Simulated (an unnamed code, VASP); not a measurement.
# Cross-check of MoS2 between VASP and the unnamed code

Aim: how closely do two programs agree when they are given the same cell, functional and k mesh? The cell is taken from a series of runs on this material, whose earlier steps may have relaxed, scaled, displaced or heated it; both programs get it as it stands.

Method: plane waves, with VASP 6.6.1 beside it; PBEsol, in the unnamed code.

## 1. Set-up

The cell holds 3 atoms: 1 Mo and 2 S. Its edges and angles: a = 3.143 Å, b = 3.120 Å, c = 29.504 Å, α = 90.0°, β = 90.0°, γ = 120.2°. Vacuum lies along c.

Structure file:

```
Mo S
1.0
     3.14316    0.00000    0.00000
    -1.57158    2.69511    0.00000
     0.00000    0.00000   29.50400
Mo S
1 2
Direct
  0.00000 0.00000 0.33894
  0.33450 0.66899 0.39309
  0.66550 0.33101 0.28479
```

## 2. VASP: zone-centre phonons, PBEsol, pair 1

Second derivatives magnify differences that forces hide, and they need a tight electronic threshold.

Lines of VASP's logs that name or quote its potential files are left out.

The input, INCAR:

```
SYSTEM = MoS2
PREC = Accurate
ENCUT = 500
EDIFF = 1E-08
NELM = 120
ISMEAR = 1
SIGMA = 0.2
LREAL = .FALSE.
ALGO = Normal
GGA = PS
NBANDS = 19
LASPH = .TRUE.
LORBIT = 11
LWAVE = .FALSE.
LCHARG = .FALSE.
ISIF = 2
LDIPOL = .TRUE.
IDIPOL = 3
DIPOL = 0.5 0.5 0.339
LVHAR = .TRUE.
IBRION = 8
GGA_COMPAT = .FALSE.
NELMDL = -8
KPAR = 2
```

The input, POSCAR:

```
MoS2
1.0
    3.1431599889      0.0000000000      0.0000000000
   -1.5715799945      2.6951053451      0.0000000000
    0.0000000000      0.0000000000     29.5040000000
Mo S
1 2
Direct
    0.0000000000      0.0000000000      0.3389370933
    0.3344958044      0.6689916087      0.3930857961
    0.6655041956      0.3310083913      0.2847883905
```

The input, KPOINTS:

```
Automatic mesh
0
Gamma
15 15 1
0 0 0
```

Potentials, in the order of the species: Mo_sv and S (PBE family, release 64).

On the command line:

```bash
mpirun -np 2 vasp_std
```

Numbers of over 12 decimals in the logs are rounded to 6 here.

Output:

```text
[banner, memory and clock lines left out]
running    2 mpi-ranks, on    1 nodes
 distrk:  each k-point on    1 cores,    2 groups
 distr:  one band on    1 cores,    1 groups

 POSCAR found type information on POSCAR MoS
 POSCAR found :  2 types and       3 ions
|                                                                             |
|               ----> ADVICE to this user running VASP <----                  |
|                                                                             |
|     You enforced a specific xc type in the INCAR file but a different       |
|     [... a line on the potential file left out ...]
|     I HOPE YOU KNOW WHAT YOU ARE DOING!                                     |
|                                                                             |

 LDA part: xc-table for (Slater+PW92), standard interpolation
 POSCAR, INCAR and KPOINTS ok, starting setup
 FFT: planning ... GRIDC
 FFT: planning ... GRID_SOFT
 FFT: planning ... GRID
 WAVECAR not read
 entering main loop
       N       E                     dE             d eps       ncg     rms          rms(c)
DAV:   1     0.148138985800E+03    0.14814E+03   -0.12810E+04  3448   0.100E+03
DAV:   2    -0.113031257451E+02   -0.15944E+03   -0.15585E+03  3447   0.217E+02
DAV:   3    -0.239265493726E+02   -0.12623E+02   -0.12460E+02  3266   0.560E+01
DAV:   4    -0.241025331347E+02   -0.17598E+00   -0.17503E+00  3255   0.719E+00
DAV:   5    -0.241063134695E+02   -0.37803E-02   -0.37780E-02  3317   0.103E+00
DAV:   6    -0.241064411407E+02   -0.12767E-03   -0.12767E-03  3312   0.172E-01
DAV:   7    -0.241064471565E+02   -0.60158E-05   -0.60156E-05  3351   0.334E-02
DAV:   8    -0.241064474680E+02   -0.31152E-06   -0.31169E-06  3375   0.703E-03    0.248E+01
DAV:   9    -0.231595272717E+02    0.94692E+00   -0.14588E+01  2536   0.215E+01    0.946E+00
DAV:  10    -0.230757263454E+02    0.83801E-01   -0.11642E+01  2568   0.175E+01    0.711E+00
DAV:  11    -0.225681492390E+02    0.50758E+00   -0.26925E+00  2565   0.880E+00    0.174E+00
DAV:  12    -0.225751012342E+02   -0.69520E-02   -0.96534E-02  2943   0.183E+00    0.102E+00
DAV:  13    -0.225664646534E+02    0.86366E-02   -0.50600E-02  2710   0.126E+00    0.177E-01
DAV:  14    -0.225662405579E+02    0.22410E-03   -0.16784E-03  2896   0.254E-01    0.769E-02
[...]
DAV:  23    -0.225665140635E+02   -0.15753E-04   -0.63841E-07  2721   0.209E-03    0.907E-04
DAV:  24    -0.225665155480E+02   -0.14845E-05   -0.15701E-08  2792   0.533E-04    0.566E-04
DAV:  25    -0.225665202199E+02   -0.46720E-05   -0.15287E-07  2609   0.887E-04    0.206E-04
DAV:  26    -0.225665206438E+02   -0.42388E-06   -0.24940E-09  2516   0.223E-04    0.962E-05
DAV:  27    -0.225665210247E+02   -0.38086E-06   -0.29785E-09  2193   0.218E-04    0.100E-04
DAV:  28    -0.225665210960E+02   -0.71373E-07    0.34805E-10  2029   0.730E-05    0.736E-05
DAV:  29    -0.225665211153E+02   -0.19213E-07    0.54874E-10  1702   0.416E-05    0.141E-05
DAV:  30    -0.225665211195E+02   -0.42478E-08    0.62703E-10  1633   0.261E-05
   1 F= -.22566521E+02 E0= -.22565723E+02  d E =-.239547E-02
 Linear response reoptimize wavefunctions to high precision
DAV:   1    -0.225665211215E+02   -0.20104E-08    0.64557E-10  1879   0.150E-05
DAV:   2    -0.225665211215E+02    0.12733E-10    0.67144E-10  1597   0.494E-06
 Linear response DOF=           6
 Linear response progress:
  Degree of freedom:   1/  6
       N       E                     dE             d eps       ncg     rms          rms(c)
RMM:   1    -0.770792662241E+00   -0.77079E+00    0.35729E+00  2631   0.205E+01
RMM:   2    -0.567749770734E+00    0.20304E+00   -0.27816E-01  3660   0.365E+00    0.136E-01
RMM:   3    -0.567293279139E+00    0.45649E-03   -0.62337E-03  4812   0.507E-01    0.707E-02
RMM:   4    -0.566325320407E+00    0.96796E-03   -0.61814E-04  5322   0.161E-01    0.261E-02
RMM:   5    -0.566127160231E+00    0.19816E-03   -0.91313E-05  5607   0.515E-02    0.703E-03
RMM:   6    -0.566163088177E+00   -0.35928E-04   -0.14113E-05  5142   0.175E-02    0.365E-03
RMM:   7    -0.566176880293E+00   -0.13792E-04   -0.34520E-06  5144   0.780E-03    0.149E-03
[...]
N       E                     dE             d eps       ncg     rms          rms(c)
RMM:   1    -0.768892849408E+00   -0.76889E+00    0.35974E+00  2606   0.206E+01
RMM:   2    -0.565955342743E+00    0.20294E+00   -0.28078E-01  3667   0.369E+00    0.137E-01
RMM:   3    -0.565424539415E+00    0.53080E-03   -0.61270E-03  4851   0.512E-01    0.707E-02
RMM:   4    -0.564470436109E+00    0.95410E-03   -0.62032E-04  5367   0.162E-01    0.266E-02
RMM:   5    -0.564269888475E+00    0.20055E-03   -0.92249E-05  5722   0.517E-02    0.852E-03
RMM:   6    -0.564290528462E+00   -0.20640E-04   -0.14437E-05  5178   0.188E-02    0.488E-03
RMM:   7    -0.564314073440E+00   -0.23545E-04   -0.60136E-06  4988   0.870E-03    0.152E-03
RMM:   8    -0.564330262835E+00   -0.16189E-04   -0.68293E-07  5256   0.391E-03    0.686E-04
RMM:   9    -0.564333913177E+00   -0.36503E-05   -0.30411E-07  5250   0.176E-03    0.186E-04
RMM:  10    -0.564333367768E+00    0.54541E-06   -0.42995E-07  5484   0.904E-04    0.886E-05
RMM:  11    -0.564334839781E+00   -0.14720E-05   -0.62812E-07  5219   0.528E-04    0.212E-05
[...]
RMM:  11    -0.726286005147E+00   -0.67928E-04   -0.58556E-06  4516   0.641E-03    0.120E-03
RMM:  12    -0.726316821160E+00   -0.30816E-04   -0.18162E-06  4709   0.417E-03    0.571E-04
RMM:  13    -0.726322040018E+00   -0.52189E-05   -0.85500E-07  4786   0.250E-03    0.312E-04
RMM:  14    -0.726315343431E+00    0.66966E-05   -0.79109E-07  4894   0.107E-03    0.237E-04
RMM:  15    -0.726301311238E+00    0.14032E-04   -0.45997E-07  4810   0.944E-04    0.112E-04
RMM:  16    -0.726295710871E+00    0.56004E-05   -0.18252E-08  4765   0.411E-04    0.862E-05
RMM:  17    -0.726289723400E+00    0.59875E-05   -0.28660E-08  4876   0.278E-04    0.914E-05
RMM:  18    -0.726287827663E+00    0.18957E-05    0.77032E-10  4789   0.134E-04    0.150E-05
RMM:  19    -0.726287185951E+00    0.64171E-06    0.79482E-08  4905   0.794E-05    0.176E-05
RMM:  20    -0.726287176188E+00    0.97628E-08    0.38794E-08  4796   0.515E-05    0.909E-06
 first order change of Fermi-energy   0.24119E+00
 force on displaced ion       1 direction 3 :   0.000  -0.202 -56.956
 Linear response progress:
  Degree of freedom:   4/  6
       N       E                     dE             d eps       ncg     rms          rms(c)
RMM:   1    -0.103882196248E+00   -0.10388E+00   -0.12464E-01 10635   0.175E+00
RMM:   2    -0.906017458833E-01    0.13280E-01   -0.11937E-02  7254   0.553E-01    0.118E-01
RMM:   3    -0.910058429308E-01   -0.40410E-03   -0.53800E-04  7162   0.125E-01    0.652E-02
[... 3 lines left out ...]
RMM:   7    -0.912617817497E-01   -0.33238E-05    0.18583E-07  7130   0.166E-03    0.147E-03
RMM:   8    -0.912684337862E-01   -0.66520E-05   -0.19752E-07  7084   0.114E-03    0.356E-04
RMM:   9    -0.912681464009E-01    0.28739E-06    0.50561E-08  8226   0.289E-04    0.144E-04
RMM:  10    -0.912675114930E-01    0.63491E-06   -0.73757E-09  7508   0.889E-05    0.386E-05
RMM:  11    -0.912674927162E-01    0.18777E-07   -0.27045E-08  8214   0.422E-05    0.926E-06
RMM:  12    -0.912675619305E-01   -0.69214E-07   -0.12541E-08  8056   0.195E-05    0.404E-06
RMM:  13    -0.912675867657E-01   -0.24835E-07    0.13799E-08  7819   0.132E-05    0.156E-06
RMM:  14    -0.912675812402E-01    0.55256E-08    0.97533E-09  7337   0.964E-06    0.500E-07
 first order change of Fermi-energy  -0.34837E-03
 force on displaced ion       2 direction 1 :  -5.890   0.012  -0.004
 Linear response progress:
  Degree of freedom:   5/  6
       N       E                     dE             d eps       ncg     rms          rms(c)
RMM:   1    -0.103556666130E+00   -0.10356E+00   -0.12691E-01  5983   0.175E+00
RMM:   2    -0.901187731880E-01    0.13438E-01   -0.12083E-02  4044   0.558E-01    0.116E-01
RMM:   3    -0.905265403049E-01   -0.40777E-03   -0.55593E-04  4021   0.126E-01    0.647E-02
RMM:   4    -0.908184105189E-01   -0.29187E-03   -0.87230E-05  4207   0.520E-02    0.133E-02
RMM:   5    -0.908029414746E-01    0.15469E-04   -0.46301E-06  4236   0.145E-02    0.832E-03
RMM:   6    -0.907880769931E-01    0.14864E-04   -0.47304E-06  3959   0.754E-03    0.344E-03
RMM:   7    -0.907819084524E-01    0.61685E-05    0.97073E-08  4372   0.282E-03    0.159E-03
RMM:   8    -0.907876206490E-01   -0.57122E-05   -0.16589E-07  4208   0.105E-03    0.731E-04
RMM:   9    -0.907910668392E-01   -0.34462E-05    0.15611E-07  4456   0.668E-04    0.138E-04
RMM:  10    -0.907904962274E-01    0.57061E-06   -0.43768E-09  4303   0.143E-04    0.623E-05
RMM:  11    -0.907900525303E-01    0.44370E-06   -0.15247E-08  4266   0.747E-05    0.151E-05
RMM:  12    -0.907901405381E-01   -0.88008E-07   -0.16722E-08  4714   0.293E-05    0.485E-06
RMM:  13    -0.907901585191E-01   -0.17981E-07    0.27449E-09  4518   0.145E-05    0.169E-06
RMM:  14    -0.907901516512E-01    0.68679E-08    0.11811E-09  3926   0.105E-05    0.799E-07
 first order change of Fermi-energy  -0.19298E-01
 force on displaced ion       2 direction 2 :   0.000  -6.064  -0.104
 Linear response progress:
  Degree of freedom:   6/  6
       N       E                     dE             d eps       ncg     rms          rms(c)
RMM:   1    -0.219673838523E+00   -0.21967E+00   -0.31850E-01  6319   0.238E+00
RMM:   2    -0.155726906976E+00    0.63947E-01   -0.26031E-02  4139   0.849E-01    0.438E-01
RMM:   3    -0.151914869853E+00    0.38120E-02   -0.25126E-02  4316   0.527E-01    0.340E-01
RMM:   4    -0.148886627873E+00    0.30282E-02   -0.27766E-03  3724   0.222E-01    0.161E-01
RMM:   5    -0.149115010675E+00   -0.22838E-03   -0.32610E-04  3976   0.894E-02    0.655E-02
RMM:   6    -0.149381091681E+00   -0.26608E-03   -0.10948E-04  3862   0.584E-02    0.355E-02
RMM:   7    -0.149366683416E+00    0.14408E-04   -0.28518E-05  3881   0.335E-02    0.127E-02
RMM:   8    -0.149475644656E+00   -0.10896E-03   -0.45357E-06  4361   0.103E-02    0.296E-03
RMM:   9    -0.149498412681E+00   -0.22768E-04   -0.41792E-07  4098   0.260E-03    0.221E-03
RMM:  10    -0.149576577124E+00   -0.78164E-04   -0.28562E-06  4119   0.475E-03    0.986E-04
RMM:  11    -0.149596874497E+00   -0.20297E-04   -0.39993E-07  4047   0.186E-03    0.795E-04
RMM:  12    -0.149616257979E+00   -0.19383E-04   -0.86020E-07  4272   0.214E-03    0.348E-04
RMM:  13    -0.149614446488E+00    0.18115E-05    0.41052E-07  4173   0.483E-04    0.215E-04
RMM:  14    -0.149615803623E+00   -0.13571E-05   -0.63198E-07  4557   0.111E-03    0.125E-04
[...]
RMM:  19    -0.149609152092E+00    0.41794E-06   -0.91691E-09  4295   0.491E-05    0.450E-06
RMM:  20    -0.149609032722E+00    0.11937E-06    0.10354E-08  4224   0.288E-05    0.381E-06
RMM:  21    -0.149609064919E+00   -0.32197E-07   -0.43401E-10  4203   0.156E-05    0.128E-06
RMM:  22    -0.149609128576E+00   -0.63658E-07    0.24868E-08  3950   0.135E-05    0.136E-06
RMM:  23    -0.149609214926E+00   -0.86350E-07    0.11209E-08  3895   0.108E-05    0.114E-06
RMM:  24    -0.149609305689E+00   -0.90764E-07    0.17536E-08  3905   0.994E-06    0.603E-07
RMM:  25    -0.149609335646E+00   -0.29957E-07    0.16222E-08  3894   0.925E-06    0.242E-07
RMM:  26    -0.149609343197E+00   -0.75503E-08    0.78198E-09  3229   0.823E-06    0.143E-07
 first order change of Fermi-energy  -0.40677E+00
 force on displaced ion       2 direction 3 :   0.000  -0.076  -6.083
 Linear response finished
```

Parts of OUTCAR (step 2):

```text
ion  position               nearest neighbor table
   1  0.000  0.000  0.339-   3 2.41   2 2.41   3 2.41   2 2.41   3 2.41   2 2.41
   2  0.334  0.669  0.393-   1 2.41   1 2.41   1 2.41
   3  0.666  0.331  0.285-   1 2.41   1 2.41   1 2.41

  LATTYP: Found a base centered orthorhombic cell.
 ALAT       =     3.1431599889
 B/A-ratio  =     1.7149017897
 C/A-ratio  =     9.3867318572

 Subroutine GETGRP returns: Found  4 space group operations
 (whereof  2 operations were pure point group operations)

The static configuration has the point symmetry C_1h.
 The point group associated with its full space group is C_2h.

 Found     64 irreducible k-points:

   k-points           NKPTS =     64   k-points in BZ     NKDIM =     64   number of bands    NBANDS=     19

   dimension x,y,z NGX =    24 NGY =   24 NGZ =  216
   dimension x,y,z NGXF=    48 NGYF=   48 NGZF=  432

   ENCUT  =  500.0 eV  36.75 Ry    6.06 a.u.   5.73  5.69 53.79*2*pi/ulx,y,z

   NELECT =      26.0000    total number of electrons

 k-points in reciprocal lattice and weights: Automatic mesh
   0.00000000  0.00000000  0.00000000       0.004
   0.06666667 -0.00000000  0.00000000       0.018
   0.13333333 -0.00000000  0.00000000       0.018
   0.20000000 -0.00000000  0.00000000       0.018
   0.26666667 -0.00000000  0.00000000       0.018
   0.33333333  0.00000000  0.00000000       0.018
   0.40000000 -0.00000000  0.00000000       0.018
   0.46666667  0.00000000  0.00000000       0.018
   0.00000000  0.06666667  0.00000000       0.009
[...]
0.00000000  0.46666667  0.00000000       0.009
   0.06666667  0.46666667  0.00000000       0.009

 dipolmoment           0.000000      0.000000      0.000000 electrons x Angstroem

 average (electrostatic) potential at core
       1 -84.5767       2 -94.5162       3 -94.5162

  Total       -0.5082174      0.0805906     -0.0126647     -0.0000000     -0.0011342      0.0000000
  in kB       -3.2578940      0.5166209     -0.0811862     -0.0000000     -0.0072705      0.0000000
  external PRESSURE =      -0.9408198 kB  Pullay stress =       0.0000000 kB

  energy-cutoff  :      500.00
  volume of cell :      249.93
      direct lattice vectors                 reciprocal lattice vectors
     3.143159989  0.000000000  0.000000000     0.318151161  0.185521505  0.000000000
    -1.571579994  2.695105345  0.000000000     0.000000000  0.371043010  0.000000000
     0.000000000  0.000000000 29.504000000     0.000000000  0.000000000  0.033893709

 POSITION                                       TOTAL-FORCE (eV/Angst)
 -----------------------------------------------------------------------------------
      0.00000      0.00000     10.00000         0.000000      0.000000      0.000000
      0.00000      1.80300     11.59760         0.000000     -0.000264      0.002995
      1.57158      0.89210      8.40240        -0.000000      0.000264     -0.002995
 -----------------------------------------------------------------------------------
    total drift:                                0.000000      0.000000      0.000046

 Eigenvectors and eigenvalues of the dynamical matrix
 ----------------------------------------------------

   1 f  =   13.275398 THz    83.411788 2PiTHz  442.819626 cm-1    54.902612 meV
             X         Y         Z           dx          dy          dz
      0.000000  0.000000 10.000000    -0.000000    0.005395    0.930220
      0.000000  1.803003 11.597603     0.000000   -0.004946   -0.259435
      1.571580  0.892102  8.402397     0.000000   -0.004946   -0.259435

   2 f  =   10.801600 THz    67.868457 2PiTHz  360.302606 cm-1    44.671810 meV
             X         Y         Z           dx          dy          dz
      0.000000  0.000000 10.000000     0.000000   -0.000000    0.000000
      0.000000  1.803003 11.597603    -0.000000    0.008226    0.707059
      1.571580  0.892102  8.402397     0.000000   -0.008226   -0.707059

   3 f  =    7.864491 THz    49.414056 2PiTHz  262.331193 cm-1    32.524908 meV
             X         Y         Z           dx          dy          dz
      0.000000  0.000000 10.000000     0.000000   -0.000000    0.000000
      0.000000  1.803003 11.597603    -0.000000    0.707059   -0.008226
      1.571580  0.892102  8.402397     0.000000   -0.707059    0.008226

   4 f  =    7.838964 THz    49.253666 2PiTHz  261.479705 cm-1    32.419337 meV
             X         Y         Z           dx          dy          dz
      0.000000  0.000000 10.000000    -0.000000    0.000000   -0.000000
      0.000000  1.803003 11.597603    -0.707107   -0.000000    0.000000
      1.571580  0.892102  8.402397     0.707107    0.000000   -0.000000

   5 f  =    7.149861 THz    44.923903 2PiTHz  238.493698 cm-1    29.569437 meV
             X         Y         Z           dx          dy          dz
      0.000000  0.000000 10.000000     0.000000   -0.633832    0.010134
      0.000000  1.803003 11.597603    -0.000000    0.546878    0.001151
      1.571580  0.892102  8.402397    -0.000000    0.546878    0.001151

   6 f  =    6.885867 THz    43.265176 2PiTHz  229.687788 cm-1    28.477643 meV
             X         Y         Z           dx          dy          dz
      0.000000  0.000000 10.000000    -0.634255   -0.000000    0.000000
      0.000000  1.803003 11.597603     0.546681    0.000000    0.000000
      1.571580  0.892102  8.402397     0.546681    0.000000    0.000000

   7 f/i=    0.008285 THz     0.052054 2PiTHz    0.276349 cm-1     0.034263 meV
             X         Y         Z           dx          dy          dz
      0.000000  0.000000 10.000000     0.000000    0.773446    0.000415
      0.000000  1.803003 11.597603     0.000000    0.448208    0.000239
      1.571580  0.892102  8.402397     0.000000    0.448208    0.000239

   8 f/i=    0.011481 THz     0.072138 2PiTHz    0.382970 cm-1     0.047482 meV
             X         Y         Z           dx          dy          dz
      0.000000  0.000000 10.000000     0.773124   -0.000000   -0.000000
      0.000000  1.803003 11.597603     0.448486   -0.000000   -0.000000
      1.571580  0.892102  8.402397     0.448486   -0.000000   -0.000000

   9 f/i=    7.421427 THz    46.630200 2PiTHz  247.552150 cm-1    30.692541 meV
             X         Y         Z           dx          dy          dz
      0.000000  0.000000 10.000000    -0.000000    0.002956    0.366862
      0.000000  1.803003 11.597603     0.000000   -0.003071    0.657793
      1.571580  0.892102  8.402397     0.000000   -0.003071    0.657793

 ELASTIC MODULI CONTR FROM IONIC RELAXATION (kBar)
 Direction    XX          YY          ZZ          XY          YZ          ZX
 --------------------------------------------------------------------------------
 XX        -213.9127   -131.5229   -302.7092      0.0000    103.2811     -0.0000
 YY        -131.5229   -208.0537   -298.6435      0.0000   -105.4629      0.0000
 ZZ        -302.7092   -298.6435   -527.9176      0.0000     -3.3317      0.0000
 XY           0.0000      0.0000      0.0000    -44.1641      0.0000    100.5872
 YZ         103.2811   -105.4629     -3.3317      0.0000   -274.3303      0.0000
 ZX          -0.0000      0.0000      0.0000    100.5872      0.0000   -229.0951
 --------------------------------------------------------------------------------

 vacuum level on the upper side and lower side of the slab         2.732         2.732
```

This run has no spin polarisation, so a moment on Mo, if there is one, isn't seen. Energies printed during the response cycles are not total energies of the cell. The PAW data sets were made with PBE, which is usual practice but a small mismatch for other functionals.

## Going back: the dipole correction in a response run

The input of VASP's phonon run in step 2 combines linear response (IBRION = 8) with the dipole correction (LDIPOL). VASP doesn't warn of that, but in this version the combination can spoil the modes that move atoms along the normal. The modes show it: a free slab can be moved in any direction at no cost, so three of them must be zero, yet only two lie within 10 cm⁻¹ of zero.

The rerun leaves the dipole correction out. Changes to INCAR:

```diff
-LDIPOL = .TRUE.
-IDIPOL = 3
-DIPOL = 0.5 0.5 0.339
-LVHAR = .TRUE.
-KPAR = 2
+KPAR = 8
```

KPAR shares the k points among the ranks. The runs of the test:

| run | LDIPOL |
| --- | --- |
| first run | on |
| rerun | off |
| finite displacements | on |

The modes in cm⁻¹, with imaginary ones negative and each column sorted, so that a row need not be the same vibration throughout:

| no. | first run | rerun | finite displacements |
| --- | --- | --- | --- |
| 1 | -247.6 | -0.4 | -0.4 |
| 2 | -0.4 | -0.3 | -0.4 |
| 3 | -0.3 | -0.1 | -0.1 |
| 4 | 229.7 | 229.7 | 229.2 |
| 5 | 238.5 | 238.5 | 238.5 |
| 6 | 261.5 | 261.5 | 261.3 |
| 7 | 262.3 | 262.3 | 262.2 |
| 8 | 360.3 | 360.0 | 360.1 |
| 9 | 442.8 | 402.6 | 402.2 |

Finite displacements (IBRION = 6) are an independent check, and do work with the dipole correction. Row by row, the rerun and that check differ by at most 0.5 cm⁻¹. The first run was on 2 MPI ranks of Intel Xeon Platinum 8375C at 2.90GHz (Ice Lake), shared host. The new runs used another build of VASP 6.6.1, on 8 MPI ranks of AMD EPYC (Zen 4) in a virtual machine, shared host.

Row by row, the first run and the rerun differ most at no. 1 (-247.6 against -0.4 cm⁻¹) and no. 9 (442.8 against 402.6 cm⁻¹). These values supersede the first ones. Other numbers and conclusions above still rest on the first settings, and may be off too.

(Part 1 of 2 ends here.)

[Lines on the potential files, build, host, timing and source positions are cut from VASP's logs without a mark.]

[Logs are printed without paths, hosts, clocks, repeated set-up lines and the standing remarks that a program may print on its own settings, such as how far it seeks lower states.]

[Hosts, paths, dates, database ids (printed as entryN), source tags and the programs' standing remarks are cut or masked in the printed files.]

[VASP runs that did not converge can be left out without a line of their own.]
